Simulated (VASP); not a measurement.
# Al9N in VASP: relaxation of the atoms with PBE

Aim: the relaxation of the atoms of Al9N with PBE.

All numbers are computed with VASP 6.6.1; they aren't measurements. Logs are shortened: lines on timing, memory, paths and dates and some standing lists are left out, and cuts for length are marked.

### 1 The cell of the first run

The cell holds a slab with vacuum, 10 atoms: a = 2.854 Å, b = 2.854 Å, c = 34.261 Å, α = 90.00°, β = 90.00°, γ = 120.00°.

### 2 Relaxation of the atoms, PBE

The input, INCAR:

```
SYSTEM = Al9N
ALGO     = Normal         ! electronic algorithm
DIPOL    = 0.5 0.5 0.423
EDIFF    = 1E-6           ! SCF threshold, eV
EDIFFG   = -0.025         ! ionic threshold
ENCUT    = 520            ! plane-wave cutoff, eV
GGA      = PE             ! functional
IBRION   = 2              ! ionic algorithm
IDIPOL   = 3            
ISIF     = 2              ! what is computed and relaxed
ISMEAR   = 0              ! smearing method
LASPH    = .TRUE.         ! aspherical terms in the spheres
LCHARG   = .FALSE.        ! write CHGCAR
LDIPOL   = .TRUE.       
LREAL    = .FALSE.        ! projectors in reciprocal space
LWAVE    = .FALSE.        ! write WAVECAR
NELM     = 80             ! most SCF steps
NSW      = 36             ! ionic steps
PREC     = Accurate       ! precision mode
SIGMA    = 0.1            ! smearing width, eV
```

The input, KPOINTS:

```
k-points
0
G
  9 9 1
  0 0 0
```

The input, POSCAR:

```
Al9N
1.0
    2.8535431553      0.0000000000      0.0000000000
   -1.4267715776      2.4712408633      0.0000000000
    0.0000000000      0.0000000000     34.2605581613
Al N
9 1
Selective dynamics
Direct
    0.3333333333      0.6666666667      0.1167523302  F F F
    0.0000000000      0.0000000000      0.1852090271  F F F
    0.6666666667      0.3333333333      0.2536657239  F F F
    0.0000000000      0.0000000000      0.3221224208  F F F
    0.3333333333      0.6666666667      0.3899858396  F F F
    0.0000000000      0.0000000000      0.4578168550  F F F
    0.6666666667      0.3333333333      0.5268325041  F F F
    0.0000000000      0.0000000000      0.5950901740  F F F
    0.3333333333      0.6666666667      0.6643370506  F F F
    0.3333333333      0.6666666667      0.7203781691  F F T
```

Potentials or basis: VASP PAW PBE potentials, release 64 (Al, N).

The run is started by

```console
cat potpaw_PBE.64/Al/POTCAR potpaw_PBE.64/N/POTCAR > POTCAR
mpirun -np 1 vasp_std > vasp.out
```

OUTCAR:

```text
SYSTEM = Al9N
   EDIFF = 1E-6
   EDIFFG = -0.025
   ENCUT = 520
   GGA = PE
   IBRION = 2
   ISIF = 2
   ISMEAR = 0
   LASPH = .TRUE.
   LREAL = .FALSE.
   NELM = 80
   NSW = 36
   PREC = Accurate

 ion  position               nearest neighbor table
   1  0.333  0.667  0.117-   2 2.87   2 2.87   2 2.87
   2  0.000  0.000  0.185-   3 2.87   3 2.87   3 2.87   1 2.87   1 2.87   1 2.87
   3  0.667  0.333  0.254-   2 2.87   2 2.87   2 2.87   4 2.87   4 2.87   4 2.87
   4  0.000  0.000  0.322-   5 2.85   5 2.85   5 2.85   3 2.87   3 2.87   3 2.87
   5  0.333  0.667  0.390-   6 2.85   6 2.85   6 2.85   4 2.85   4 2.85   4 2.85
   6  0.000  0.000  0.458-   5 2.85   5 2.85   5 2.85   7 2.88   7 2.88   7 2.88
   7  0.667  0.333  0.527-   8 2.86   8 2.86   8 2.86   6 2.88   6 2.88   6 2.88
   8  0.000  0.000  0.595-   7 2.86   7 2.86   7 2.86   9 2.89   9 2.89   9 2.89
   9  0.333  0.667  0.664-  10 1.92   8 2.89   8 2.89   8 2.89
  10  0.333  0.667  0.720-   9 1.92

  LATTYP: Found a hexagonal cell.
 ALAT       =     2.8535431553
 C/A-ratio  =    12.0063220693

  Lattice vectors:

 A1 = (   2.8535431553,   0.0000000000,   0.0000000000)
 A2 = (  -1.4267715776,   2.4712408633,   0.0000000000)
 A3 = (   0.0000000000,   0.0000000000,  34.2605581613)

Analysis of symmetry for initial positions (statically):
=====================================================================
 Subroutine PRICEL returns:
 Original cell was already a primitive cell.

 Routine SETGRP: Setting up the symmetry group for a
 hexagonal supercell.

 Subroutine GETGRP returns: Found  6 space group operations
 (whereof  6 operations were pure point group operations)
 out of a pool of 24 trial point group operations.

The static configuration has the point symmetry C_3v.

Analysis of symmetry for dynamics (positions and initial velocities):
=====================================================================
 Subroutine PRICEL returns:
 Original cell was already a primitive cell.

 Routine SETGRP: Setting up the symmetry group for a
 hexagonal supercell.

 Subroutine GETGRP returns: Found  6 space group operations
 (whereof  6 operations were pure point group operations)
 out of a pool of 24 trial point group operations.

The dynamic configuration has the point symmetry C_3v.

Analysis of constrained symmetry for selective dynamics:
=====================================================================
 Subroutine PRICEL returns:
 Original cell was already a primitive cell.

 Routine SETGRP: Setting up the symmetry group for a
 hexagonal supercell.

 Subroutine GETGRP returns: Found  6 space group operations
 (whereof  6 operations were pure point group operations)
 out of a pool of 24 trial point group operations.

The constrained configuration has the point symmetry C_3v.

 Subroutine INISYM returns: Found  6 space group operations
 (whereof  6 operations are pure point group operations),
 and found     1 'primitive' translations

----------------------------------------------------------------------------------------

                                     Primitive cell

  volume of cell :     241.5983

  direct lattice vectors                    reciprocal lattice vectors
     2.853543155  0.000000000  0.000000000     0.350441520  0.202327506  0.000000000
    -1.426771578  2.471240863  0.000000000     0.000000000  0.404655012  0.000000000
     0.000000000  0.000000000 34.260558161     0.000000000  0.000000000  0.029188083

  length of vectors
     2.853543155  2.853543155 34.260558161     0.404655012  0.404655012  0.029188083

  position of ions in fractional coordinates (direct lattice)
     0.333333333  0.666666667  0.116752330
     0.000000000  0.000000000  0.185209027
     0.666666667  0.333333333  0.253665724
     0.000000000  0.000000000  0.322122421
     0.333333333  0.666666667  0.389985840
     0.000000000  0.000000000  0.457816855
     0.666666667  0.333333333  0.526832504
     0.000000000  0.000000000  0.595090174
     0.333333333  0.666666667  0.664337051
     0.333333333  0.666666667  0.720378169

  ion indices of the primitive-cell ions
   primitive index   ion index
                 1           1
                 2           2
                 3           3
                 4           4
                 5           5
                 6           6
                 7           7
                 8           8
                 9           9
                10          10

----------------------------------------------------------------------------------------

 KPOINTS: k-points

Automatic generation of k-mesh.
 Grid dimensions read from file:
 generate k-points for:    9    9    1

 Generating k-lattice:

  Cartesian coordinates                     Fractional coordinates (reciprocal lattice)
     0.038937947  0.022480834  0.000000000     0.111111111 -0.000000000  0.000000000
     0.000000000  0.044961668  0.000000000     0.000000000  0.111111111  0.000000000
     0.000000000  0.000000000  0.029188083     0.000000000  0.000000000  1.000000000

  Length of vectors
     0.044961668  0.044961668  0.029188083

  Shift w.r.t. Gamma in fractional coordinates (k-lattice)
     0.000000000  0.000000000  0.000000000

 Subroutine IBZKPT returns following result:
 ===========================================

 Found     12 irreducible k-points:

 Following reciprocal coordinates:
            Coordinates               Weight
  0.000000  0.000000  0.000000      1.000000
  0.111111  0.000000  0.000000      6.000000
  0.222222  0.000000  0.000000      6.000000
  0.333333  0.000000  0.000000      6.000000
  0.444444  0.000000  0.000000      6.000000
  0.111111  0.111111  0.000000      6.000000
  0.222222  0.111111  0.000000     12.000000
  0.333333  0.111111  0.000000     12.000000
  0.444444  0.111111  0.000000      6.000000
  0.222222  0.222222  0.000000      6.000000
  0.333333  0.222222  0.000000     12.000000
  0.333333  0.333333  0.000000      2.000000
   k-points           NKPTS =     12   k-points in BZ     NKDIM =     12   number of bands    NBANDS=     22
   number of dos      NEDOS =    301   number of ions     NIONS =     10
   total plane-waves  NPLWV = 147456
   dimension x,y,z NGX =    24 NGY =   24 NGZ =  256
   dimension x,y,z NGXF=    48 NGYF=   48 NGZF=  512
   ions per type =               9   1
   NGX,Y,Z   is equivalent  to a cutoff of  13.98, 13.98, 12.42 a.u.
   NGXF,Y,Z  is equivalent  to a cutoff of  27.96, 27.96, 24.84 a.u.
 SYSTEM =  Al9N
   PREC   = accura    normal or accurate (medium, high low for compatibility)
   ISTART =      0    job   : 0-new  1-cont  2-samecut
   ICHARG =      2    charge: 1-file 2-atom 10-const
   ISPIN  =      1    spin polarized calculation?
   LNONCOLLINEAR =      F non collinear calculations
   LSORBIT =      F    spin-orbit coupling
   LASPH  =      T    aspherical Exc in radial PAW
   ENCUT  =  520.0 eV  38.22 Ry    6.18 a.u.   5.31  5.31 63.70*2*pi/ulx,y,z
   NELM   =     80;   NELMIN=  2; NELMDL= -5     # of ELM steps
   EDIFF  = 0.1E-05   stopping-criterion for ELM
   LREAL  =      F    real-space projection
   EDIFFG = -.3E-01   stopping-criterion for IOM
   NSW    =     36    number of steps for IOM
   IBRION =      2    ionic relax: 0-MD 1-quasi-New 2-CG
   NFREE  =      1    steps in history (QN), initial steepest desc. (CG)
   ISIF   =      2    stress and relaxation
   ISYM   =      2    0-nonsym 1-usesym 2-fastsym
   POTIM  = 0.5000    time-step for ionic-motion
   TEBEG  =    0.0;   TEEND  =   0.0 temperature during run
   PSTRESS=    0.0 pullay stress
   NELECT =      32.0000    total number of electrons
   NUPDOWN=      -1.0000    fix difference up-down
   EMIN   =  10.00;   EMAX   =-10.00  energy-range for DOS
   EFERMI =   0.00;   METHOD = LEGACY
   ISMEAR =     0;   SIGMA  =   0.10  broadening in eV -4-tet -1-fermi 0-gaus
   EFERMI_NEDOS =   21; number of points for ismear=-14 and -15
   IALGO  =     38    algorithm
   IMIX   =      4    mixing-type and parameters
     AMIX     =   0.40;   BMIX     =  1.00
     AMIX_MAG =   1.60;   BMIX_MAG =  1.00
  volume/ion in A,a.u.               =      24.16       163.04
  Fermi-wavevector in a.u.,A,eV,Ry     =   0.834501  1.576978  9.474986  0.696392
  Thomas-Fermi vector in A             =   1.947903
   LORBIT       =      0    0 simple, 1 ext, 2 COOP (PROOUT), +10 PAW based schemes
   GGA     = PE    functional components
   LHFCALC =     F    Hartree Fock is set to
   AEXX    =    0.0000 exact exchange contribution
   IVDW    =     0    specifies the selected vdW correction
   LEPSILON=     F    determine dielectric tensor
   LRPA    =     F    only Hartree local field effects (RPA)
 conjugate gradient relaxation of ions
 non-spin polarized calculation
 Gauss-broadening in eV      SIGMA  =   0.10
  energy-cutoff  :      520.00
  volume of cell :      241.60
 maximum number of plane-waves:      6547
 NGX is ok and might be reduce to    24
   NGX = 11   NGY = 11   NGZ =127

--------------------------------------- Ionic step        1  -------------------------------------------

 number of electron      31.9999999 magnetization

 Free energy of the ion-electron system (eV)
  ---------------------------------------------------
  ext. energy  EPLUGINS =         0.00000000
  ---------------------------------------------------
  free energy    TOTEN  =       -37.59905616 eV

  energy without entropy =      -37.57059225  energy(sigma->0) =      -37.58482420

------------------------ aborting loop because EDIFF is reached ----------------------------------------

  FORCE on cell =-STRESS in cart. coord.  units (eV):
  Direction    XX          YY          ZZ          XY          YZ          ZX
  --------------------------------------------------------------------------------------
  -------------------------------------------------------------------------------------
  Total       -1.9757041     -1.9757041     -2.3337848     -0.0000000      0.0000000      0.0000000
  in kB      -13.1020281    -13.1020281    -15.4766669     -0.0000000      0.0000000      0.0000000
  external PRESSURE =     -13.8935744 kB  Pullay stress =       0.0000000 kB
[... 75 lines left out ...]
--------------------------------------- Ionic step        3  -------------------------------------------

 number of electron      32.0000000 magnetization

 dipolmoment           0.000000      0.000000      0.174255 electrons x Angstroem

 Free energy of the ion-electron system (eV)
  ---------------------------------------------------
  ext. energy  EPLUGINS =         0.00000000
  ---------------------------------------------------
  free energy    TOTEN  =       -37.64668606 eV

  energy without entropy =      -37.61831098  energy(sigma->0) =      -37.63249852

 E-fermi :   2.7490     XC(G=0):  -7.2055

 val. band max:        2.6805898867   @ k =   0.0000   0.0000   0.0000
 cond. band min:       2.7561489545   @ k =   0.3333   0.2222   0.0000
 fundamental gap:      0.0755590678
 Fermi energy:         2.7489559776

 k-point     1 :       0.0000    0.0000    0.0000
  band No.  band energies     occupation
      1     -11.1037      2.00000
      2      -8.3204      2.00000
      3      -8.0435      2.00000
      4      -7.6731      2.00000
      5      -7.0875      2.00000
      6      -6.3660      2.00000
[... 289 lines left out ...]
     21       2.3183      2.00000
     22       2.3317      2.00000

------------------------ aborting loop because EDIFF is reached ----------------------------------------

 vacuum level on the upper side and lower side of the slab       (xc-potential included)         1.906        -2.506

  FORCE on cell =-STRESS in cart. coord.  units (eV):
  Direction    XX          YY          ZZ          XY          YZ          ZX
  --------------------------------------------------------------------------------------
  -------------------------------------------------------------------------------------
  Total       -1.8485880     -1.8485880     -0.2424389     -0.0000000     -0.0000000     -0.0000000
  in kB      -12.2590485    -12.2590485     -1.6077516     -0.0000000     -0.0000000     -0.0000000
  external PRESSURE =      -8.7086162 kB  Pullay stress =       0.0000000 kB
[... 25 lines left out ...]
  FREE ENERGIE OF THE ION-ELECTRON SYSTEM (eV)
  ---------------------------------------------------
  free  energy   TOTEN  =       -37.6466860634 eV

  energy  without entropy=      -37.6183109820  energy(sigma->0) =      -37.63249852

 reached required accuracy - stopping structural energy minimisation

 vacuum level on the upper side and lower side of the slab        10.961         6.502
```

Run time: 5.1 min. Hardware: 1 thread of Intel Xeon Platinum 8488C (Sapphire Rapids), shared host; peak memory 0.42 GiB.

Results:

| Property | Result |
| --- | --- |
| Free energy | -37.6467 eV |
| Energy gained by relaxing | 4.8 meV/atom |
| Ionic steps | 3 |

The path:
```tsv
step	energy change (eV)	largest force on free atoms (eV/Å)	pressure (GPa)
1	0.0000	1.0768	-1.39
2	-0.0406	0.4547	-1.07
3	-0.0476	0.0156	-0.87
```

Final structure:
```cif
data_structure
_symmetry_space_group_name_H-M 'P 1'
_symmetry_Int_Tables_number 1
_cell_length_a 2.8535
_cell_length_b 2.8535
_cell_length_c 34.2606
_cell_angle_alpha 90.000
_cell_angle_beta 90.000
_cell_angle_gamma 120.000
_cell_volume 241.60
loop_
_atom_site_label
_atom_site_type_symbol
_atom_site_fract_x
_atom_site_fract_y
_atom_site_fract_z
_atom_site_occupancy
Al1 Al 0.33333 0.66667 0.11675 1
Al2 Al 0.00000 0.00000 0.18521 1
Al3 Al 0.66667 0.33333 0.25367 1
Al4 Al 0.00000 0.00000 0.32212 1
Al5 Al 0.33333 0.66667 0.38999 1
Al6 Al 0.00000 0.00000 0.45782 1
Al7 Al 0.66667 0.33333 0.52683 1
Al8 Al 0.00000 0.00000 0.59509 1
Al9 Al 0.33333 0.66667 0.66434 1
N1 N 0.33333 0.66667 0.71796 1
```

Caveat: the highest band isn't always empty, so the run may have too few bands.

Checking the settings:

The output of the VASP run above holds a warning:

```
Your highest band is occupied at some k-points! Unless you are
performing a calculation for an insulator or semiconductor, without
unoccupied bands, you have included TOO FEW BANDS!! Please increase
the parameter NBANDS in file INCAR to ensure that the highest band
is unoccupied at all k-points. It is always recommended to include
a few unoccupied bands to accelerate the convergence of
molecular-dynamics runs (even for insulators or semiconductors),
since the presence of unoccupied bands improves wavefunction
prediction and helps to suppress 'band-crossings'.
```

With 22 bands the highest one wasn't always empty. A run without an empty band can't tell whether further states should be occupied, and if they should, its results are off.

The run was repeated with this line in the INCAR, and nothing else changed:

```
NBANDS = 31
```

The warning no longer appears.

|  | first run | second run |
| --- | --- | --- |
| energy per atom, σ → 0 (eV) | -3.7632 | -3.7632 |
| pressure (GPa) | -0.87 | -0.87 |

Here the values hardly move, which could only be known by checking.

Both runs used VASP 6.6.1, the later one in a build with local bug fixes. The second took 6.0 min on one core of an Intel Xeon 6975P-C, on a shared host.
